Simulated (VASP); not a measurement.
**InP: zone-centre modes, functional by functional**

Aim: the vibrations of InP at the zone centre, at several levels of theory. The starting structure is a measured crystal structure from the Crystallography Open Database.

Method: Kohn-Sham DFT with plane waves and PAW; LDA, PBEsol, PBE, PBEsol + D3(BJ), r2SCAN, r2SCAN + rVV10 and HSE06, in VASP 6.6.1.

### Step 1. Set-up

It takes space group F-43m (No. 216, cubic). The conventional cell has a = 5.869 Å, b = 5.869 Å, c = 5.869 Å, α = 90.00°, β = 90.00°, γ = 90.00°. In has 4 P at 2.54 Å nearest. P has 4 In at 2.54 Å nearest. Farther neighbours are not listed.

Structure file:

```cif
data_structure
_symmetry_space_group_name_H-M 'F-43m'
_symmetry_Int_Tables_number 216
_cell_length_a 5.8687
_cell_length_b 5.8687
_cell_length_c 5.8687
_cell_angle_alpha 90.000
_cell_angle_beta 90.000
_cell_angle_gamma 90.000
_cell_volume 202.13
loop_
_atom_site_label
_atom_site_type_symbol
_atom_site_symmetry_multiplicity
_atom_site_Wyckoff_symbol
_atom_site_fract_x
_atom_site_fract_y
_atom_site_fract_z
_atom_site_occupancy
In1 In 4 a 0.00000 0.00000 0.00000 1
P1 P 4 c 0.25000 0.25000 0.25000 1
```

### Step 2. Modes with LDA

LDA, the lowest rung, knows the local density alone. The cell comes from a relaxation at this level, not shown (49.51 Å³).

File INCAR:

```
SYSTEM = InP
PREC = Accurate
ENCUT = 450
EDIFF = 1E-08
NELM = 100
ISMEAR = 0
SIGMA = 0.03
LREAL = .FALSE.
ALGO = Normal
GGA = CA
NBANDS = 15
LORBIT = 11
LWAVE = .FALSE.
LCHARG = .FALSE.
KPAR = 4
IBRION = 8
LEPSILON = .TRUE.
ISIF = 2
```

File POSCAR:

```
InP
1.0
    0.0000000000      2.9143661100      2.9143661100
    2.9143661100      0.0000000000      2.9143661100
    2.9143661100      2.9143661100      0.0000000000
In P
1 1
Direct
    0.0000000000      0.0000000000      0.0000000000
    0.7500000000      0.7500000000      0.7500000000
```

File KPOINTS:

```
Automatic mesh
0
Gamma
10 10 10
0 0 0
```

PAW data sets: In_d and P (LDA family, release 64).

Started as:

```sh
> mpirun -np 4 vasp_std
```

What it wrote:

```text
[banner, memory and clock lines left out]
running    4 mpi-ranks, on    1 nodes
 distrk:  each k-point on    1 cores,    4 groups
 distr:  one band on    1 cores,    1 groups

 POSCAR found type information on POSCAR InP
 POSCAR found :  2 types and       2 ions
 LDA part: xc-table for (Slater(with rela. corr.)+CA(PZ))
 , standard interpolation
 POSCAR, INCAR and KPOINTS ok, starting setup
 FFT: planning ... GRIDC
 FFT: planning ... GRID_SOFT
 FFT: planning ... GRID
 WAVECAR not read
 entering main loop
       N       E                     dE             d eps       ncg     rms          rms(c)
DAV:   1     0.106299204816E+03    0.10630E+03   -0.77595E+03  1410   0.122E+03
DAV:   2    -0.278134443658E+01   -0.10908E+03   -0.10431E+03  1529   0.289E+02
DAV:   3    -0.991940081854E+01   -0.71381E+01   -0.71029E+01  1865   0.773E+01
DAV:   4    -0.101084469365E+02   -0.18905E+00   -0.18899E+00  1694   0.137E+01
DAV:   5    -0.101171815033E+02   -0.87346E-02   -0.87343E-02  2190   0.252E+00    0.598E+00
DAV:   6    -0.972268386320E+01    0.39450E+00   -0.61138E-01  2244   0.136E+01    0.357E+00
DAV:   7    -0.967980862727E+01    0.42875E-01   -0.15329E-01  2004   0.332E+00    0.119E+00
DAV:   8    -0.967458199807E+01    0.52266E-02   -0.13989E-02  1913   0.145E+00    0.401E-01
DAV:   9    -0.967433694849E+01    0.24505E-03   -0.11768E-03  1921   0.420E-01    0.182E-01
DAV:  10    -0.967436708954E+01   -0.30141E-04   -0.15498E-04  2192   0.138E-01    0.115E-01
DAV:  11    -0.967437074479E+01   -0.36552E-05   -0.26501E-05  2206   0.818E-02    0.637E-02
DAV:  12    -0.967436842470E+01    0.23201E-05   -0.51414E-06  1837   0.236E-02    0.130E-02
DAV:  13    -0.967436839090E+01    0.33795E-07   -0.36239E-07  1719   0.355E-03    0.111E-02
DAV:  14    -0.967436836070E+01    0.30196E-07   -0.45547E-08  1837   0.324E-03    0.323E-03
DAV:  15    -0.967436834999E+01    0.10712E-07   -0.33840E-08  1697   0.175E-03    0.851E-04
DAV:  16    -0.967436835006E+01   -0.69576E-10   -0.13302E-09   985   0.251E-04
   1 F= -.96743684E+01 E0= -.96743684E+01  d E =-.939260E-15
 Linear response reoptimize wavefunctions to high precision
DAV:   1    -0.967436835009E+01   -0.25921E-10   -0.22282E-10  1167   0.173E-04
 Linear response G [H, r] |phi>, progress :
  Direction:   1
       N       E                     dE             d eps       ncg     rms
RMM:   1    -0.477003685831E+02   -0.47700E+02    0.35670E+02  1828   0.132E+02
RMM:   2    -0.631917665942E+02   -0.15491E+02   -0.17922E+01  2660   0.328E+01
RMM:   3    -0.634955408427E+02   -0.30377E+00   -0.22975E+00  2713   0.119E+01
RMM:   4    -0.635076809268E+02   -0.12140E-01   -0.43514E-01  2754   0.494E+00
RMM:   5    -0.635151087668E+02   -0.74278E-02   -0.12645E-01  2815   0.211E+00
RMM:   6    -0.635163424388E+02   -0.12337E-02   -0.12232E-02  2907   0.753E-01
RMM:   7    -0.635168569733E+02   -0.51453E-03   -0.27289E-03  2922   0.272E-01
RMM:   8    -0.635168531064E+02    0.38669E-05   -0.29079E-04  3066   0.113E-01
RMM:   9    -0.635168720244E+02   -0.18918E-04   -0.13327E-05  2945   0.435E-02
RMM:  10    -0.635168832297E+02   -0.11205E-04    0.33736E-06  3040   0.163E-02
RMM:  11    -0.635168755159E+02    0.77138E-05   -0.10328E-04  2731   0.709E-03
RMM:  12    -0.635168243276E+02    0.51188E-04    0.77877E-05  2482   0.366E-03
RMM:  13    -0.635168861545E+02   -0.61827E-04   -0.12839E-04  2362   0.224E-03
RMM:  14    -0.635168785150E+02    0.76395E-05    0.59244E-07  2281   0.179E-03
RMM:  15    -0.635168767868E+02    0.17282E-05   -0.17767E-05  2074   0.153E-03
RMM:  16    -0.635168765826E+02    0.20426E-06   -0.12430E-06  1855   0.149E-03
RMM:  17    -0.635168767196E+02   -0.13702E-06   -0.77655E-06  1724   0.140E-03
RMM:  18    -0.635168765400E+02    0.17958E-06    0.22433E-06  1628   0.141E-03
 Linear response G [H, r] |phi>, progress :
  Direction:   2
       N       E                     dE             d eps       ncg     rms
RMM:   1    -0.474598996866E+02   -0.47460E+02    0.32872E+02  1819   0.130E+02
RMM:   2    -0.653418712194E+02   -0.17882E+02   -0.17912E+01  2659   0.315E+01
RMM:   3    -0.655676493744E+02   -0.22578E+00   -0.20642E+00  2693   0.114E+01
RMM:   4    -0.655764758425E+02   -0.88265E-02   -0.42339E-01  2764   0.474E+00
RMM:   5    -0.655808266039E+02   -0.43508E-02   -0.10725E-01  2769   0.192E+00
RMM:   6    -0.655814323245E+02   -0.60572E-03   -0.12136E-02  2875   0.727E-01
RMM:   7    -0.655817406375E+02   -0.30831E-03   -0.19691E-03  2845   0.259E-01
RMM:   8    -0.655817736020E+02   -0.32965E-04   -0.30967E-04  3059   0.112E-01
RMM:   9    -0.655817926127E+02   -0.19011E-04   -0.54411E-05  2918   0.422E-02
RMM:  10    -0.655817937316E+02   -0.11190E-05   -0.17836E-06  3014   0.156E-02
RMM:  11    -0.655817954907E+02   -0.17590E-05   -0.46993E-06  2753   0.683E-03
RMM:  12    -0.655817953770E+02    0.11363E-06   -0.21286E-05  2480   0.325E-03
RMM:  13    -0.655817953765E+02    0.48107E-09    0.51948E-08  2347   0.204E-03
 Linear response G [H, r] |phi>, progress :
  Direction:   3
       N       E                     dE             d eps       ncg     rms
RMM:   1    -0.414476062768E+02   -0.41448E+02    0.39279E+02  1786   0.142E+02
RMM:   2    -0.491684029542E+02   -0.77208E+01   -0.94073E+00  2593   0.327E+01
RMM:   3    -0.501022024212E+02   -0.93380E+00   -0.26930E+00  2677   0.121E+01
[...]
RMM:  14    -0.191832065460E+01   -0.37552E-06   -0.59471E-07  6798   0.106E-04    0.597E-05
RMM:  15    -0.191832010775E+01    0.54685E-06   -0.15350E-07  4273   0.753E-05    0.198E-05
RMM:  16    -0.191832042423E+01   -0.31648E-06   -0.17331E-07  2949   0.615E-05    0.567E-06
 change of polarisation eV/A/(eV/A) component  2 :     0.845     3.670     0.392
 dielectric tensor                  component  2 :     3.090    14.416     1.431
 Linear response to external field, progress :
  Direction:   3
       N       E                     dE             d eps       ncg     rms          rms(c)
RMM:   1    -0.132719334633E+01   -0.13272E+01   -0.59757E+00  6431   0.606E+00
RMM:   2    -0.192132984418E+01   -0.59414E+00   -0.67014E-02  9417   0.182E+00    0.186E+00
RMM:   3    -0.187103211732E+01    0.50298E-01   -0.32307E-02  9735   0.120E+00    0.110E+00
RMM:   4    -0.190234567156E+01   -0.31314E-01   -0.35286E-02  9515   0.119E+00    0.241E-01
RMM:   5    -0.191549602959E+01   -0.13150E-01   -0.41438E-03 10016   0.418E-01    0.826E-02
RMM:   6    -0.191750912384E+01   -0.20131E-02   -0.34487E-04  9981   0.153E-01    0.581E-02
RMM:   7    -0.191825052270E+01   -0.74140E-03   -0.22196E-04  9818   0.656E-02    0.111E-02
RMM:   8    -0.191834542374E+01   -0.94901E-04   -0.41978E-05  9846   0.341E-02    0.852E-03
RMM:   9    -0.191834543231E+01   -0.85629E-08    0.12754E-05 11047   0.898E-03    0.443E-03
RMM:  10    -0.191835084448E+01   -0.54122E-05   -0.24780E-06 10479   0.288E-03    0.274E-03
RMM:  11    -0.191832583200E+01    0.25012E-04   -0.24715E-07 10115   0.141E-03    0.406E-04
RMM:  12    -0.191831893772E+01    0.68943E-05    0.63410E-08 10330   0.560E-04    0.526E-04
RMM:  13    -0.191831747002E+01    0.14677E-05    0.35670E-07  9090   0.230E-04    0.132E-04
RMM:  14    -0.191831771109E+01   -0.24107E-06   -0.46775E-07  6822   0.106E-04    0.566E-05
RMM:  15    -0.191831765041E+01    0.60674E-07    0.15980E-07  4329   0.749E-05    0.158E-05
RMM:  16    -0.191831769301E+01   -0.42593E-07   -0.36640E-07  2949   0.611E-05    0.753E-06
 change of polarisation eV/A/(eV/A) component  3 :     0.688     0.629     3.670
 dielectric tensor                  component  3 :     2.514     2.297    14.416
 Linear response DOF=           2
 Linear response progress:
  Degree of freedom:   1/  2
       N       E                     dE             d eps       ncg     rms          rms(c)
RMM:   1    -0.234449112971E+00   -0.23445E+00   -0.65713E-02  6900   0.506E+00
RMM:   2    -0.237151359682E+00   -0.27022E-02   -0.15582E-02  8706   0.110E+00    0.930E-02
RMM:   3    -0.237103501944E+00    0.47858E-04   -0.18805E-03  9542   0.340E-01    0.478E-02
RMM:   4    -0.236914211054E+00    0.18929E-03   -0.23888E-04  9735   0.119E-01    0.239E-02
RMM:   5    -0.236877224623E+00    0.36986E-04   -0.52352E-05 10043   0.427E-02    0.814E-03
RMM:   6    -0.236886937805E+00   -0.97132E-05   -0.67059E-05 10231   0.150E-02    0.233E-03
RMM:   7    -0.236899125930E+00   -0.12188E-04   -0.69388E-05 10203   0.464E-03    0.663E-04
RMM:   8    -0.236890897607E+00    0.82283E-05   -0.10190E-05 10172   0.204E-03    0.344E-04
RMM:   9    -0.236889629478E+00    0.12681E-05   -0.10948E-05 10279   0.935E-04    0.116E-04
RMM:  10    -0.236889304711E+00    0.32477E-06   -0.20618E-06 10144   0.446E-04    0.102E-04
RMM:  11    -0.236889346866E+00   -0.42155E-07   -0.26386E-06 10740   0.237E-04    0.753E-05
RMM:  12    -0.236889124463E+00    0.22240E-06   -0.48439E-07 10654   0.143E-04    0.782E-05
RMM:  13    -0.236889080356E+00    0.44107E-07   -0.10709E-07 10310   0.929E-05    0.211E-05
RMM:  14    -0.236889090592E+00   -0.10235E-07    0.80371E-08 10013   0.692E-05    0.106E-05
[...]
RMM:  20    -0.236889088565E+00    0.80762E-08    0.14984E-07  7116   0.361E-05    0.327E-07
RMM:  21    -0.236889082178E+00    0.63879E-08    0.14922E-07  7027   0.356E-05    0.293E-07
RMM:  22    -0.236889079162E+00    0.30155E-08    0.14377E-07  6576   0.353E-05    0.146E-07
RMM:  23    -0.236889064651E+00    0.14511E-07    0.14290E-07  6496   0.351E-05    0.124E-07
RMM:  24    -0.236889094888E+00   -0.30237E-07    0.14012E-07  6379   0.351E-05    0.137E-07
RMM:  25    -0.236889084851E+00    0.10037E-07    0.13949E-07  6298   0.350E-05    0.155E-07
RMM:  26    -0.236889087209E+00   -0.23576E-08    0.13840E-07  6188   0.350E-05    0.128E-07
RMM:  27    -0.236889062045E+00    0.25164E-07    0.13778E-07  6119   0.349E-05    0.900E-08
 first order change of Fermi-energy   0.18245E-04
 force on displaced ion       1 direction 1 :  -8.250   0.000   0.000
 Born effective charge ion    1 direction 1 :   2.485   0.000   0.000
 Linear response progress:
  Degree of freedom:   2/  2
       N       E                     dE             d eps       ncg     rms          rms(c)
RMM:   1    -0.502428677898E-01   -0.50243E-01    0.34516E-02 10864   0.184E+00
RMM:   2    -0.482513318341E-01    0.19915E-02   -0.30770E-04  8354   0.654E-01    0.153E-01
RMM:   3    -0.488241796086E-01   -0.57285E-03   -0.15805E-03  9478   0.278E-01    0.586E-02
RMM:   4    -0.490694205652E-01   -0.24524E-03   -0.20930E-04  9636   0.104E-01    0.180E-02
RMM:   5    -0.490992079933E-01   -0.29787E-04   -0.24831E-05 10118   0.331E-02    0.110E-02
RMM:   6    -0.490897853459E-01    0.94226E-05   -0.70028E-06  9915   0.111E-02    0.399E-03
RMM:   7    -0.490896000653E-01    0.18528E-06   -0.55802E-07 10015   0.401E-03    0.177E-03
RMM:   8    -0.490922606075E-01   -0.26605E-05    0.84540E-08 10021   0.153E-03    0.424E-04
RMM:   9    -0.490923650448E-01   -0.10444E-06    0.16143E-06 11001   0.519E-04    0.231E-04
RMM:  10    -0.490923878421E-01   -0.22797E-07    0.43391E-07 10390   0.224E-04    0.592E-05
RMM:  11    -0.490924643412E-01   -0.76499E-07   -0.14450E-07 10668   0.939E-05    0.419E-05
RMM:  12    -0.490924807975E-01   -0.16456E-07   -0.22660E-08 10535   0.431E-05    0.451E-05
RMM:  13    -0.490924617027E-01    0.19095E-07   -0.61023E-08  9630   0.261E-05    0.581E-05
RMM:  14    -0.490924481549E-01    0.13548E-07   -0.76799E-08  8869   0.188E-05    0.507E-05
RMM:  15    -0.490924710922E-01   -0.22937E-07   -0.56090E-08  9440   0.175E-05    0.101E-04
RMM:  16    -0.490924736430E-01   -0.25508E-08   -0.56690E-08 10547   0.223E-05    0.648E-05
 first order change of Fermi-energy   0.82902E-04
 force on displaced ion       2 direction 1 :  -8.218  -0.000  -0.000
 Born effective charge ion    2 direction 1 :  -2.552   0.000   0.000
 Born effective charges drift removed
 Linear response finished
```

The job ended after 2.4 min (4 MPI ranks of AMD EPYC 9R45, shared host; peak memory 1.4 GiB).

Lines that name or quote the potential files are left out of all logs, and their timing lines are given in words.

Parts of OUTCAR (step 2):

```text
ion  position               nearest neighbor table
   1  0.000  0.000  0.000-   2 2.52   2 2.52   2 2.52   2 2.52
   2  0.750  0.750  0.750-   1 2.52   1 2.52   1 2.52   1 2.52

  LATTYP: Found a face centered cubic cell.
 ALAT       =     5.8287322200

 Subroutine GETGRP returns: Found 24 space group operations
 (whereof 24 operations were pure point group operations)

The static configuration has the point symmetry T_d .

 Found     47 irreducible k-points:

   k-points           NKPTS =     47   k-points in BZ     NKDIM =     47   number of bands    NBANDS=     15

   dimension x,y,z NGX =    30 NGY =   30 NGZ =   30
   dimension x,y,z NGXF=    60 NGYF=   60 NGZF=   60

   ENCUT  =  450.0 eV  33.07 Ry    5.75 a.u.   7.13  7.13  7.13*2*pi/ulx,y,z

   NELECT =      18.0000    total number of electrons

 k-points in reciprocal lattice and weights: Automatic mesh
   0.00000000  0.00000000  0.00000000       0.001
   0.10000000  0.00000000  0.00000000       0.008
   0.20000000  0.00000000  0.00000000       0.008
   0.30000000  0.00000000  0.00000000       0.008
   0.40000000  0.00000000  0.00000000       0.008
   0.50000000  0.00000000  0.00000000       0.004
   0.10000000  0.10000000  0.00000000       0.006
   0.20000000  0.10000000  0.00000000       0.024
   0.30000000  0.10000000  0.00000000       0.024
[...]
-0.30000000  0.40000000  0.20000000       0.024
  -0.30000000  0.50000000  0.20000000       0.012

 average (electrostatic) potential at core
       1 -95.0720       2 -83.8433

  Total       -0.0002221     -0.0002221     -0.0002221      0.0000000      0.0000000      0.0000000
  in kB       -0.0071863     -0.0071863     -0.0071863      0.0000000      0.0000000      0.0000000
  external PRESSURE =      -0.0071863 kB  Pullay stress =       0.0000000 kB

  energy-cutoff  :      450.00
  volume of cell :       49.51
      direct lattice vectors                 reciprocal lattice vectors
     0.000000000  2.914366110  2.914366110    -0.171563895  0.171563895  0.171563895
     2.914366110  0.000000000  2.914366110     0.171563895 -0.171563895  0.171563895
     2.914366110  2.914366110  0.000000000     0.171563895  0.171563895 -0.171563895

 POSITION                                       TOTAL-FORCE (eV/Angst)
 -----------------------------------------------------------------------------------
      0.00000      0.00000      0.00000        -0.000000     -0.000000     -0.000000
      4.37155      4.37155      4.37155         0.000000      0.000000      0.000000
 -----------------------------------------------------------------------------------
    total drift:                                0.000000      0.000000      0.000000

 MACROSCOPIC STATIC DIELECTRIC TENSOR (including local field effects in DFT)
 ------------------------------------------------------
          14.415573    -0.000000    -0.000000
           0.000000    14.415573     0.000000
           0.000000    -0.000000    14.415573
 ------------------------------------------------------

 PIEZOELECTRIC TENSOR (including local field effects)  for field in x, y, z        (C/m^2)
          XX          YY          ZZ          XY          YZ          ZX
  --------------------------------------------------------------------------------
  x    -0.00000     0.00000     0.00000     0.00000     0.83038     0.00000
  y     0.00000     0.00000     0.00000     0.00000     0.00000     0.83038
  z     0.00000     0.00000     0.00000     0.83038     0.00000     0.00000

 BORN EFFECTIVE CHARGES (including local field effects) (in |e|, cummulative output)
 ---------------------------------------------------------------------------------
 ion    1
    1     2.52103     0.00000     0.00000
    2     0.00000     2.52103     0.00000
    3     0.00000     0.00000     2.52103
 ion    2
    1    -2.52103     0.00000     0.00000
    2     0.00000    -2.52103     0.00000
    3     0.00000     0.00000    -2.52103

 Eigenvectors and eigenvalues of the dynamical matrix
 ----------------------------------------------------

   1 f  =    9.077696 THz    57.036847 2PiTHz  302.799352 cm-1    37.542318 meV
             X         Y         Z           dx          dy          dz
      0.000000  0.000000  0.000000    -0.461636    0.000000    0.000000
      4.371549  4.371549  4.371549     0.887070    0.000000    0.000000

   2 f  =    9.077696 THz    57.036847 2PiTHz  302.799352 cm-1    37.542318 meV
             X         Y         Z           dx          dy          dz
      0.000000  0.000000  0.000000     0.000000    0.461636    0.000000
      4.371549  4.371549  4.371549     0.000000   -0.887070    0.000000

   3 f  =    9.077696 THz    57.036847 2PiTHz  302.799352 cm-1    37.542318 meV
             X         Y         Z           dx          dy          dz
      0.000000  0.000000  0.000000     0.000000    0.000000   -0.461636
      4.371549  4.371549  4.371549     0.000000    0.000000    0.887070

   4 f/i=    0.007285 THz     0.045774 2PiTHz    0.243006 cm-1     0.030129 meV
             X         Y         Z           dx          dy          dz
      0.000000  0.000000  0.000000     0.000000   -0.887070    0.000000
      4.371549  4.371549  4.371549     0.000000   -0.461636    0.000000

   5 f/i=    0.007285 THz     0.045774 2PiTHz    0.243006 cm-1     0.030129 meV
             X         Y         Z           dx          dy          dz
      0.000000  0.000000  0.000000     0.000000    0.000000    0.887070
      4.371549  4.371549  4.371549     0.000000    0.000000    0.461636

   6 f/i=    0.007285 THz     0.045774 2PiTHz    0.243006 cm-1     0.030129 meV
             X         Y         Z           dx          dy          dz
      0.000000  0.000000  0.000000    -0.887070    0.000000    0.000000
      4.371549  4.371549  4.371549    -0.461636    0.000000    0.000000

 MACROSCOPIC STATIC DIELECTRIC TENSOR IONIC CONTRIBUTION
 ------------------------------------------------------
           2.821269     0.000000     0.000000
           0.000000     2.821269     0.000000
           0.000000     0.000000     2.821269
 ------------------------------------------------------

 ELASTIC MODULI CONTR FROM IONIC RELAXATION (kBar)
 Direction    XX          YY          ZZ          XY          YZ          ZX
 --------------------------------------------------------------------------------
 XX          -0.0000      0.0000      0.0000     -0.0000      0.0000      0.0000
 YY           0.0000     -0.0000      0.0000     -0.0000     -0.0000     -0.0000
 ZZ           0.0000      0.0000     -0.0000      0.0000     -0.0000      0.0000
 XY          -0.0000     -0.0000      0.0000   -248.7938      0.0000      0.0000
 YZ           0.0000     -0.0000     -0.0000      0.0000   -248.7938      0.0000
 ZX           0.0000     -0.0000      0.0000      0.0000      0.0000   -248.7938
 --------------------------------------------------------------------------------

 PIEZOELECTRIC TENSOR IONIC CONTR  for field in x, y, z        (C/m^2)
          XX          YY          ZZ          XY          YZ          ZX
  --------------------------------------------------------------------------------
  x     0.00000    -0.00000    -0.00000     0.00000    -0.78834     0.00000
  y     0.00000    -0.00000     0.00000     0.00000     0.00000    -0.78834
  z    -0.00000    -0.00000     0.00000    -0.78834     0.00000     0.00000
```

Energies printed during the response cycles are not total energies of the cell.

LDA: the zone-centre mode is T2 302.8 cm⁻¹.

### Going back: too coarse a k mesh for the dielectric tensor

The dielectric tensor of the phonon run in step 2 comes from a 10×10×10 mesh. It converges far more slowly with the k mesh than the energy does, because the transitions with the least energy weigh most and often lie in a small part of the zone. VASP doesn't warn of that, so only denser meshes can show it.

The rerun has a denser mesh (without the modes, to save time). Changes to INCAR:

```diff
-KPAR = 4
-IBRION = 8
```

KPOINTS:

```
Automatic mesh
0
Gamma
40 40 40
0 0 0
```

VASP rounds the bands to 16 for these ranks. Before and after:

| run | k mesh | ε∞ xx | Born charge xx of the first In (e) | Born charge xx of the first P (e) | wall time |
| --- | --- | --- | --- | --- | --- |
| first run | 10×10×10 | 14.416 | 2.521 | -2.521 | 2.4 min |
| the same again | 10×10×10 | 14.416 | 2.521 | -2.521 | 63 s (on 32 ranks) |
| test | 15×15×15 | 12.123 | 2.480 | -2.480 | 96 s (on 32 ranks) |
| test | 20×20×20 | 11.669 | 2.474 | -2.474 | 3.5 min (on 32 ranks) |
| test | 30×30×30 | 11.499 | 2.472 | -2.472 | 11 min (on 32 ranks) |
| rerun | 40×40×40 | 11.476 | 2.472 | -2.472 | 62 min |

The last step of the series changes these results by at most 0.023 in ε∞ and 0.001 e, which is about how well the rerun is converged in this setting. The first run was on 4 MPI ranks of AMD EPYC 9R45 (Zen 5), shared host. The new runs used another build of VASP 6.6.1, and the rerun was on 8 MPI ranks of AMD EPYC (Zen 4) in a virtual machine, shared host.

ε∞ xx goes from 14.416 to 11.476 (-20.4 %). These values supersede the first ones. Other numbers and conclusions above still rest on the first settings, and may be off too.

[end of part 1 of 3]

[Lines on the potential files, build, host, timing and source positions are cut from VASP's logs without a mark.]

[Logs are printed without paths, hosts, clocks, repeated set-up lines and the standing remarks that a program may print on its own settings, such as how far it seeks lower states.]

[Hosts, paths, dates, database ids (printed as entryN), source tags and the programs' standing remarks are cut or masked in the printed files.]
